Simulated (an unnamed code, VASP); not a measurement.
# Cross-check of ZrTeSe between VASP and the unnamed code

Wanted: the spread between two codes on one cell, functional and k mesh. The cell is taken from a series of runs on this material, whose earlier steps may have relaxed, scaled, displaced or heated it; both programs get it as it stands.

Main program and level: unnamed code; plane waves, with VASP 6.6.1 beside it; PBE.

## 1. Starting point

The cell holds 3 atoms: 1 Zr, 1 Se and 1 Te. Cell: a = 3.967 Å, b = 3.909 Å, c = 30.000 Å, α = 90.0°, β = 90.0°, γ = 120.5°. Vacuum lies along c.

## 2. VASP: zone-centre phonons, PBE, pair 1

Second derivatives magnify differences that forces hide, and they need a tight electronic threshold.

Lines of VASP's logs that name or quote its potential files are left out.

File INCAR:

```
SYSTEM = ZrTeSe
PREC = Accurate
ENCUT = 500
EDIFF = 1E-08
NELM = 120
ISMEAR = 1
SIGMA = 0.2
LREAL = .FALSE.
ALGO = Normal
GGA = PE
NBANDS = 18
LASPH = .TRUE.
LORBIT = 11
LWAVE = .FALSE.
LCHARG = .FALSE.
ISIF = 2
LDIPOL = .TRUE.
IDIPOL = 3
DIPOL = 0.5 0.5 0.332
LVHAR = .TRUE.
IBRION = 8
GGA_COMPAT = .FALSE.
NELMDL = -8
KPAR = 2
```

File POSCAR:

```
ZrTeSe
1.0
    3.9667623093      0.0000000000      0.0000000000
   -1.9833811547      3.3679577751      0.0000000000
    0.0000000000      0.0000000000     30.0000000000
Zr Se Te
1 1 1
Direct
    0.9995012358      0.9990024716      0.3367849464
    0.3352695488      0.6705390975      0.3854235717
    0.6652292154      0.3304584309      0.2744581486
```

File KPOINTS:

```
Automatic mesh
0
Gamma
12 12 1
0 0 0
```

PAW data sets: Zr_sv, Se and Te (PBE family, release 64).

Run with:

```sh
mpirun -np 2 vasp_std
```

Numbers of over 12 decimals in the logs are rounded to 6 here.

Output:

```text
[banner, memory and clock lines left out]
running    2 mpi-ranks, on    1 nodes
 distrk:  each k-point on    1 cores,    2 groups
 distr:  one band on    1 cores,    1 groups

 POSCAR found type information on POSCAR ZrSeTe
 POSCAR found :  3 types and       3 ions
 LDA part: xc-table for (Slater+PW92), standard interpolation
 POSCAR, INCAR and KPOINTS ok, starting setup
 FFT: planning ... GRIDC
 FFT: planning ... GRID_SOFT
 FFT: planning ... GRID
 WAVECAR not read
 entering main loop
       N       E                     dE             d eps       ncg     rms          rms(c)
DAV:   1     0.165083914105E+03    0.16508E+03   -0.93054E+03  1996   0.914E+02
DAV:   2    -0.662288358697E-01   -0.16515E+03   -0.16204E+03  2104   0.203E+02
DAV:   3    -0.190454170830E+02   -0.18979E+02   -0.18916E+02  2872   0.639E+01
DAV:   4    -0.199492819291E+02   -0.90386E+00   -0.90225E+00  2294   0.116E+01
DAV:   5    -0.199840780930E+02   -0.34796E-01   -0.34772E-01  2478   0.226E+00
DAV:   6    -0.199846159819E+02   -0.53789E-03   -0.53781E-03  2242   0.315E-01
DAV:   7    -0.199846300360E+02   -0.14054E-04   -0.14053E-04  2462   0.477E-02
DAV:   8    -0.199846305064E+02   -0.47038E-06   -0.47060E-06  2310   0.802E-03    0.119E+01
DAV:   9    -0.186003531677E+02    0.13843E+01   -0.60202E+00  1704   0.122E+01    0.561E+00
DAV:  10    -0.185378174011E+02    0.62536E-01   -0.90178E-01  2046   0.430E+00    0.230E+00
DAV:  11    -0.185214514005E+02    0.16366E-01   -0.16437E-01  2090   0.204E+00    0.819E-01
DAV:  12    -0.185208727911E+02    0.57861E-03   -0.14429E-02  2108   0.766E-01    0.276E-01
DAV:  13    -0.185200307147E+02    0.84208E-03   -0.18019E-03  2288   0.306E-01    0.115E-01
DAV:  14    -0.185196462546E+02    0.38446E-03   -0.67290E-04  2224   0.140E-01    0.630E-02
[...]
DAV:  23    -0.185199634258E+02   -0.64447E-05   -0.13506E-07  1878   0.102E-03    0.290E-04
DAV:  24    -0.185199693179E+02   -0.58921E-05   -0.18369E-07  1782   0.990E-04    0.201E-04
DAV:  25    -0.185199708710E+02   -0.15532E-05   -0.14903E-08  1808   0.339E-04    0.109E-04
DAV:  26    -0.185199725781E+02   -0.17071E-05   -0.38978E-08  1734   0.431E-04    0.140E-04
DAV:  27    -0.185199727172E+02   -0.13915E-06    0.57283E-10  1768   0.970E-05    0.496E-05
DAV:  28    -0.185199729221E+02   -0.20487E-06   -0.48230E-10  1554   0.102E-04    0.160E-05
DAV:  29    -0.185199729474E+02   -0.25326E-07    0.10250E-09  1392   0.335E-05    0.184E-05
DAV:  30    -0.185199729538E+02   -0.64017E-08    0.11058E-09  1102   0.138E-05
   1 F= -.18519973E+02 E0= -.18520527E+02  d E =0.166177E-02
 Linear response reoptimize wavefunctions to high precision
DAV:   1    -0.185199729632E+02   -0.93282E-08    0.10820E-09  1432   0.179E-05
DAV:   2    -0.185199729632E+02   -0.31832E-10    0.11137E-09  1130   0.396E-06
DAV:   3    -0.185199729631E+02    0.67303E-10    0.11298E-09  1038   0.176E-06
 Linear response DOF=           9
 Linear response progress:
  Degree of freedom:   1/  9
       N       E                     dE             d eps       ncg     rms          rms(c)
RMM:   1    -0.720324945848E+00   -0.72032E+00    0.32776E+00  2772   0.154E+01
RMM:   2    -0.669702625416E+00    0.50622E-01   -0.26415E-01  4377   0.312E+00    0.206E-01
RMM:   3    -0.671883849375E+00   -0.21812E-02   -0.38405E-02  4970   0.953E-01    0.856E-02
RMM:   4    -0.674291486955E+00   -0.24076E-02   -0.70176E-03  6533   0.326E-01    0.533E-02
RMM:   5    -0.674772779429E+00   -0.48129E-03   -0.87949E-04  6608   0.116E-01    0.211E-02
RMM:   6    -0.674744357252E+00    0.28422E-04   -0.13520E-04  6934   0.540E-02    0.261E-03
RMM:   7    -0.674715522328E+00    0.28835E-04   -0.40714E-05  7107   0.278E-02    0.184E-03
RMM:   8    -0.674709433255E+00    0.60891E-05   -0.18665E-05  7251   0.170E-02    0.908E-04
RMM:   9    -0.674715804096E+00   -0.63708E-05   -0.12121E-05  7289   0.112E-02    0.463E-04
RMM:  10    -0.674721314977E+00   -0.55109E-05   -0.88645E-06  7180   0.769E-03    0.160E-04
RMM:  11    -0.674722719359E+00   -0.14044E-05   -0.66522E-06  7372   0.573E-03    0.127E-04
RMM:  12    -0.674723089886E+00   -0.37053E-06   -0.54359E-06  7394   0.442E-03    0.143E-04
RMM:  13    -0.674722334237E+00    0.75565E-06   -0.41896E-06  7308   0.356E-03    0.187E-04
[...]
RMM:   9    -0.818356249208E-01   -0.63657E-06    0.33131E-06  4046   0.194E-03    0.230E-04
RMM:  10    -0.818360852478E-01   -0.46033E-06   -0.50131E-07  4061   0.103E-03    0.693E-05
RMM:  11    -0.818361605629E-01   -0.75315E-07    0.14133E-06  4118   0.570E-04    0.314E-05
RMM:  12    -0.818361264489E-01    0.34114E-07   -0.26241E-07  4116   0.323E-04    0.249E-05
RMM:  13    -0.818360992205E-01    0.27228E-07    0.37158E-07  4134   0.187E-04    0.727E-06
RMM:  14    -0.818360966593E-01    0.25613E-08   -0.11912E-07  4131   0.110E-04    0.834E-06
RMM:  15    -0.818361110080E-01   -0.14349E-07    0.12393E-07  4128   0.660E-05    0.182E-06
RMM:  16    -0.818361200096E-01   -0.90016E-08   -0.34774E-08  4052   0.412E-05    0.113E-06
 first order change of Fermi-energy  -0.10746E+00
 force on displaced ion       2 direction 2 :   0.000  -3.986  -0.135
 Linear response progress:
  Degree of freedom:   6/  9
       N       E                     dE             d eps       ncg     rms          rms(c)
[...]
RMM:  22    -0.107006177685E+00   -0.45175E-07    0.99208E-09  3951   0.129E-05    0.147E-06
RMM:  23    -0.107006241808E+00   -0.64123E-07    0.77619E-11  3672   0.100E-05    0.611E-07
RMM:  24    -0.107006282598E+00   -0.40790E-07   -0.23009E-09  3734   0.797E-06    0.839E-07
RMM:  25    -0.107006307876E+00   -0.25278E-07   -0.14962E-10  3357   0.692E-06    0.401E-07
RMM:  26    -0.107006320318E+00   -0.12441E-07   -0.69434E-10  3064   0.632E-06    0.180E-07
RMM:  27    -0.107006322096E+00   -0.17781E-08   -0.31806E-09  2765   0.604E-06    0.797E-08
 first order change of Fermi-energy  -0.14708E+01
 force on displaced ion       2 direction 3 :   0.000  -0.129  -1.285
 Linear response progress:
  Degree of freedom:   7/  9
       N       E                     dE             d eps       ncg     rms          rms(c)
RMM:   1    -0.468153252489E-01   -0.46815E-01   -0.86865E-03  6613   0.815E-01
RMM:   2    -0.435926004307E-01    0.32227E-02   -0.60481E-03  5468   0.289E-01    0.668E-02
RMM:   3    -0.437269653838E-01   -0.13436E-03   -0.55997E-04  5589   0.958E-02    0.447E-02
RMM:   4    -0.438265892902E-01   -0.99624E-04   -0.15001E-04  6015   0.406E-02    0.303E-02
RMM:   5    -0.439946344927E-01   -0.16805E-03   -0.44650E-05  5468   0.310E-02    0.440E-03
RMM:   6    -0.439912579729E-01    0.33765E-05   -0.14266E-05  6236   0.112E-02    0.294E-03
RMM:   7    -0.439925888761E-01   -0.13309E-05   -0.40522E-06  6537   0.549E-03    0.827E-04
RMM:   8    -0.439907386307E-01    0.18502E-05   -0.37057E-06  6766   0.245E-03    0.438E-04
RMM:   9    -0.439912496076E-01   -0.51098E-06   -0.19935E-06  6747   0.134E-03    0.248E-04
RMM:  10    -0.439916866168E-01   -0.43701E-06    0.46392E-07  6901   0.731E-04    0.146E-04
RMM:  11    -0.439920059709E-01   -0.31935E-06   -0.21913E-07  6873   0.418E-04    0.496E-05
RMM:  12    -0.439920640254E-01   -0.58055E-07    0.30049E-07  7062   0.237E-04    0.151E-05
RMM:  13    -0.439920739037E-01   -0.98783E-08   -0.16839E-07  7184   0.135E-04    0.142E-05
RMM:  14    -0.439920919960E-01   -0.18092E-07    0.52650E-08  7048   0.805E-05    0.674E-06
RMM:  15    -0.439921119677E-01   -0.19972E-07   -0.58652E-08  6972   0.506E-05    0.468E-06
RMM:  16    -0.439921069760E-01    0.49917E-08    0.13876E-08  7006   0.310E-05    0.307E-06
 first order change of Fermi-energy  -0.10314E-02
 force on displaced ion       3 direction 1 :  -2.403  -0.001   0.001
 Linear response progress:
  Degree of freedom:   8/  9
       N       E                     dE             d eps       ncg     rms          rms(c)
RMM:   1    -0.464292970866E-01   -0.46429E-01   -0.96576E-03  3841   0.815E-01
RMM:   2    -0.431986386976E-01    0.32307E-02   -0.59636E-03  3162   0.288E-01    0.670E-02
RMM:   3    -0.433423959152E-01   -0.14376E-03   -0.58004E-04  3261   0.950E-02    0.442E-02
RMM:   4    -0.434419870943E-01   -0.99591E-04   -0.15280E-04  3517   0.410E-02    0.295E-02
RMM:   5    -0.436030861012E-01   -0.16110E-03   -0.43956E-05  3173   0.305E-02    0.414E-03
RMM:   6    -0.436036697915E-01   -0.58369E-06   -0.13426E-05  3657   0.115E-02    0.301E-03
RMM:   7    -0.436036575829E-01    0.12209E-07   -0.51423E-06  3767   0.573E-03    0.132E-03
RMM:   8    -0.436031039725E-01    0.55361E-06   -0.40913E-06  3912   0.280E-03    0.511E-04
RMM:   9    -0.436030015999E-01    0.10237E-06   -0.25444E-06  3944   0.156E-03    0.210E-04
RMM:  10    -0.436032565942E-01   -0.25499E-06    0.95506E-07  4069   0.847E-04    0.873E-05
RMM:  11    -0.436033785118E-01   -0.12192E-06   -0.69131E-07  4082   0.486E-04    0.417E-05
RMM:  12    -0.436033991091E-01   -0.20597E-07    0.59860E-07  4107   0.277E-04    0.134E-05
RMM:  13    -0.436034115329E-01   -0.12424E-07   -0.38213E-07  4137   0.163E-04    0.868E-06
RMM:  14    -0.436034188553E-01   -0.73224E-08    0.15074E-07  4110   0.952E-05    0.293E-06
RMM:  15    -0.436034344536E-01   -0.15598E-07   -0.15554E-07  4120   0.580E-05    0.399E-06
RMM:  16    -0.436034436219E-01   -0.91682E-08    0.79750E-08  4072   0.356E-05    0.629E-07
 first order change of Fermi-energy   0.59805E-01
 force on displaced ion       3 direction 2 :   0.000  -2.433  -0.162
 Linear response progress:
  Degree of freedom:   9/  9
       N       E                     dE             d eps       ncg     rms          rms(c)
RMM:   1    -0.877066776964E-01   -0.87707E-01   -0.41523E-02  4076   0.114E+00
RMM:   2    -0.734430188447E-01    0.14264E-01   -0.76695E-03  3223   0.404E-01    0.241E-01
RMM:   3    -0.711530642549E-01    0.22900E-02   -0.74515E-03  2888   0.267E-01    0.108E-01
RMM:   4    -0.706401228655E-01    0.51294E-03   -0.56568E-04  2772   0.118E-01    0.745E-02
RMM:   5    -0.707023496369E-01   -0.62227E-04   -0.16894E-04  3545   0.488E-02    0.564E-02
RMM:   6    -0.707943035553E-01   -0.91954E-04   -0.54192E-05  3454   0.307E-02    0.249E-02
RMM:   7    -0.709018973227E-01   -0.10759E-03   -0.27811E-05  3442   0.217E-02    0.437E-03
RMM:   8    -0.709510316344E-01   -0.49134E-04   -0.10889E-05  3867   0.990E-03    0.273E-03
RMM:   9    -0.709974229096E-01   -0.46391E-04   -0.13555E-05  3675   0.563E-03    0.242E-03
RMM:  10    -0.710175798738E-01   -0.20157E-04   -0.79508E-06  3723   0.351E-03    0.721E-04
RMM:  11    -0.710431694223E-01   -0.25590E-04   -0.46455E-06  3473   0.306E-03    0.138E-03
RMM:  12    -0.710456099270E-01   -0.24405E-05   -0.52396E-06  3872   0.137E-03    0.353E-04
RMM:  13    -0.710498394398E-01   -0.42295E-05   -0.23602E-06  3642   0.124E-03    0.383E-04
RMM:  14    -0.710503455621E-01   -0.50612E-06   -0.31331E-06  3745   0.771E-04    0.174E-04
[...]
RMM:  20    -0.710466020151E-01    0.34729E-07   -0.94505E-08  3909   0.368E-05    0.540E-06
RMM:  21    -0.710466180127E-01   -0.15998E-07   -0.64926E-08  3785   0.214E-05    0.266E-06
RMM:  22    -0.710466498582E-01   -0.31845E-07   -0.40512E-08  3875   0.133E-05    0.277E-06
RMM:  23    -0.710467249261E-01   -0.75068E-07   -0.22527E-08  3644   0.921E-06    0.765E-07
RMM:  24    -0.710467763657E-01   -0.51440E-07   -0.18595E-08  3837   0.641E-06    0.148E-06
RMM:  25    -0.710468228715E-01   -0.46506E-07   -0.86513E-09  3419   0.496E-06    0.475E-07
RMM:  26    -0.710468374960E-01   -0.14625E-07   -0.10538E-08  3186   0.402E-06    0.365E-07
RMM:  27    -0.710468432605E-01   -0.57645E-08   -0.82932E-09  2915   0.370E-06    0.984E-08
 first order change of Fermi-energy  -0.62586E+00
 force on displaced ion       3 direction 3 :   0.000  -0.185  -1.841
 Linear response finished
```

Hardware: 2 MPI ranks of Intel Xeon 6975P-C (Granite Rapids), shared host.

From OUTCAR (step 2):

```text
ion  position               nearest neighbor table
   1  1.000  0.999  0.337-   2 2.69   2 2.70   2 2.70   3 2.93   3 2.95   3 2.95
   2  0.335  0.671  0.385-   1 2.69   1 2.70   1 2.70
   3  0.665  0.330  0.274-   1 2.93   1 2.95   1 2.95

  LATTYP: Found a base centered orthorhombic cell.
 ALAT       =     3.9667623093
 B/A-ratio  =     1.6980890270
 C/A-ratio  =     7.5628428579

 Subroutine GETGRP returns: Found  2 space group operations
 (whereof  2 operations were pure point group operations)

The static configuration has the point symmetry C_1h.

 Found     43 irreducible k-points:

   k-points           NKPTS =     43   k-points in BZ     NKDIM =     43   number of bands    NBANDS=     18

   dimension x,y,z NGX =    30 NGY =   30 NGZ =  224
   dimension x,y,z NGXF=    60 NGYF=   60 NGZF=  448

   ENCUT  =  500.0 eV  36.75 Ry    6.06 a.u.   7.23  7.13 54.70*2*pi/ulx,y,z

   NELECT =      24.0000    total number of electrons

 k-points in reciprocal lattice and weights: Automatic mesh
   0.00000000  0.00000000  0.00000000       0.007
   0.08333333  0.00000000  0.00000000       0.028
   0.16666667  0.00000000  0.00000000       0.028
   0.25000000 -0.00000000  0.00000000       0.028
   0.33333333  0.00000000  0.00000000       0.028
   0.41666667 -0.00000000  0.00000000       0.028
   0.50000000 -0.00000000  0.00000000       0.014
   0.00000000  0.08333333  0.00000000       0.014
   0.08333333  0.08333333  0.00000000       0.028
[...]
0.16666667  0.41666667  0.00000000       0.014
   0.00000000  0.50000000  0.00000000       0.007

 dipolmoment           0.000000      0.000000     -0.001315 electrons x Angstroem

 average (electrostatic) potential at core
       1 -87.5702       2 -60.8928       3 -96.5801

  Total       -0.7794493     -0.1429417      0.0360628      0.0000000      0.0024153     -0.0000000
  in kB       -3.1158344     -0.5714068      0.1441603      0.0000000      0.0096552     -0.0000000
  external PRESSURE =      -1.1810270 kB  Pullay stress =       0.0000000 kB

  energy-cutoff  :      500.00
  volume of cell :      400.80
      direct lattice vectors                 reciprocal lattice vectors
     3.966762309  0.000000000  0.000000000     0.252094762  0.148457918  0.000000000
    -1.983381155  3.367957775  0.000000000     0.000000000  0.296915836  0.000000000
     0.000000000  0.000000000 30.000000000     0.000000000  0.000000000  0.033333333

 POSITION                                       TOTAL-FORCE (eV/Angst)
 -----------------------------------------------------------------------------------
      1.98338      3.36460     10.10355         0.000000     -0.000161     -0.002050
      0.00000      2.25835     11.56271        -0.000000      0.000675      0.015003
      1.98338      1.11297      8.23374         0.000000     -0.000514     -0.012953
 -----------------------------------------------------------------------------------
    total drift:                                0.000000      0.000175     -0.000211

 Eigenvectors and eigenvalues of the dynamical matrix
 ----------------------------------------------------

   1 f  =    9.937334 THz    62.438111 2PiTHz  331.473782 cm-1    41.097493 meV
             X         Y         Z           dx          dy          dz
      1.983381  3.364598 10.103548     0.000000   -0.010437   -0.980903
      0.000000  2.258347 11.562707    -0.000000    0.006023    0.150056
      1.983381  1.112970  8.233744    -0.000000    0.004129    0.123085

   2 f  =    4.554501 THz    28.616772 2PiTHz  151.921793 cm-1    18.835893 meV
             X         Y         Z           dx          dy          dz
      1.983381  3.364598 10.103548    -0.000000    0.023973   -0.018946
      0.000000  2.258347 11.562707     0.000000   -0.060304   -0.701787
      1.983381  1.112970  8.233744    -0.000000    0.026765    0.708667

   3 f  =    4.218953 THz    26.508465 2PiTHz  140.729132 cm-1    17.448181 meV
             X         Y         Z           dx          dy          dz
      1.983381  3.364598 10.103548     0.000000   -0.555918    0.010797
      0.000000  2.258347 11.562707    -0.000000    0.810861   -0.040546
      1.983381  1.112970  8.233744     0.000000   -0.169546    0.054346

   4 f  =    4.216974 THz    26.496027 2PiTHz  140.663102 cm-1    17.439994 meV
             X         Y         Z           dx          dy          dz
      1.983381  3.364598 10.103548     0.559339    0.000000   -0.000000
      0.000000  2.258347 11.562707    -0.811941   -0.000000    0.000000
      1.983381  1.112970  8.233744     0.167006    0.000000   -0.000000

   5 f  =    2.763407 THz    17.362999 2PiTHz   92.177337 cm-1    11.428528 meV
             X         Y         Z           dx          dy          dz
      1.983381  3.364598 10.103548    -0.000000    0.620609   -0.010619
      0.000000  2.258347 11.562707    -0.000000    0.270202   -0.022650
      1.983381  1.112970  8.233744     0.000000   -0.735635    0.007068

   6 f  =    2.749425 THz    17.275148 2PiTHz   91.710955 cm-1    11.370704 meV
             X         Y         Z           dx          dy          dz
      1.983381  3.364598 10.103548     0.617829    0.000000   -0.000000
      0.000000  2.258347 11.562707     0.274021    0.000000   -0.000000
      1.983381  1.112970  8.233744    -0.737021   -0.000000    0.000000

   7 f/i=    0.003798 THz     0.023865 2PiTHz    0.126698 cm-1     0.015709 meV
             X         Y         Z           dx          dy          dz
      1.983381  3.364598 10.103548     0.552654   -0.000000   -0.000000
      0.000000  2.258347 11.562707     0.515426   -0.000000    0.000000
      1.983381  1.112970  8.233744     0.654912   -0.000000   -0.000000

   8 f/i=    0.005758 THz     0.036177 2PiTHz    0.192059 cm-1     0.023812 meV
             X         Y         Z           dx          dy          dz
      1.983381  3.364598 10.103548     0.000000    0.552186    0.000071
      0.000000  2.258347 11.562707     0.000000    0.515545   -0.000121
      1.983381  1.112970  8.233744     0.000000    0.655212    0.000327

   9 f/i=    4.194766 THz    26.356491 2PiTHz  139.922327 cm-1    17.348150 meV
             X         Y         Z           dx          dy          dz
      1.983381  3.364598 10.103548    -0.000000    0.014353    0.192978
      0.000000  2.258347 11.562707     0.000000   -0.005994    0.694854
      1.983381  1.112970  8.233744     0.000000   -0.007618    0.692559

 ELASTIC MODULI CONTR FROM IONIC RELAXATION (kBar)
 Direction    XX          YY          ZZ          XY          YZ          ZX
 --------------------------------------------------------------------------------
 XX         -76.8275    -45.4936   -108.6586      0.0000     37.6005     -0.0000
 YY         -45.4936    -80.4750   -109.5921      0.0000    -43.5009      0.0000
 ZZ        -108.6586   -109.5921   -193.6557      0.0000     -3.1064      0.0000
 XY           0.0000      0.0000      0.0000    -17.2582      0.0000     39.2890
 YZ          37.6005    -43.5009     -3.1064      0.0000   -114.2550      0.0000
 ZX          -0.0000      0.0000      0.0000     39.2890      0.0000    -92.3495
 --------------------------------------------------------------------------------

 vacuum level on the upper side and lower side of the slab         2.225         2.243
```

Energies printed during the response cycles are not total energies of the cell.

## A fault in the set-up: the dipole correction in a response run

The input of VASP's phonon run in step 2 combines linear response (IBRION = 8) with the dipole correction (LDIPOL). VASP doesn't warn of that, but in this version the combination can spoil the modes that move atoms along the normal. The modes show it: a free slab can be moved in any direction at no cost, so three of them must be zero, yet only two lie within 10 cm⁻¹ of zero.

The rerun leaves the dipole correction out. Changes to INCAR:

```diff
-LDIPOL = .TRUE.
-IDIPOL = 3
-DIPOL = 0.5 0.5 0.332
-LVHAR = .TRUE.
-KPAR = 2
+KPAR = 16
```

KPAR shares the k points among the ranks. The runs side by side:

| run | LDIPOL |
| --- | --- |
| first run | on |
| rerun | off |
| finite displacements | on |

The modes in cm⁻¹, with imaginary ones negative and each column sorted, so that a row need not be the same vibration throughout:

| no. | first run | rerun | finite displacements |
| --- | --- | --- | --- |
| 1 | -139.9 | -0.1 | 0.0 |
| 2 | -0.2 | 0.0 | 0.0 |
| 3 | -0.1 | 0.0 | 0.0 |
| 4 | 91.7 | 91.7 | 91.5 |
| 5 | 92.2 | 91.9 | 91.8 |
| 6 | 140.7 | 140.5 | 140.4 |
| 7 | 140.7 | 140.6 | 140.5 |
| 8 | 151.9 | 152.7 | 152.7 |
| 9 | 331.5 | 231.0 | 231.3 |

Finite displacements (IBRION = 6) are an independent check, and do work with the dipole correction. Row by row, the rerun and that check differ by at most 0.3 cm⁻¹. The first run was on 2 MPI ranks of Intel Xeon 6975P-C (Granite Rapids), shared host. The new runs used another build of VASP 6.6.1, on 16 MPI ranks of AMD EPYC (Zen 3) in a virtual machine, shared host.

Row by row, the first run and the rerun differ most at no. 1 (-139.9 against -0.1 cm⁻¹) and no. 9 (331.5 against 231.0 cm⁻¹). The new values replace the first ones. The other numbers above are still those of the first settings.

[end of part 1 of 2]

[Lines on the potential files, build, host, timing and source positions are cut from VASP's logs without a mark.]

[Logs are printed without paths, hosts, clocks, repeated set-up lines and the standing remarks that a program may print on its own settings, such as how far it seeks lower states.]

[Hosts, paths, dates, database ids (printed as entryN), source tags and the programs' standing remarks are cut or masked in the printed files.]

[VASP runs that did not converge can be left out without a line of their own.]
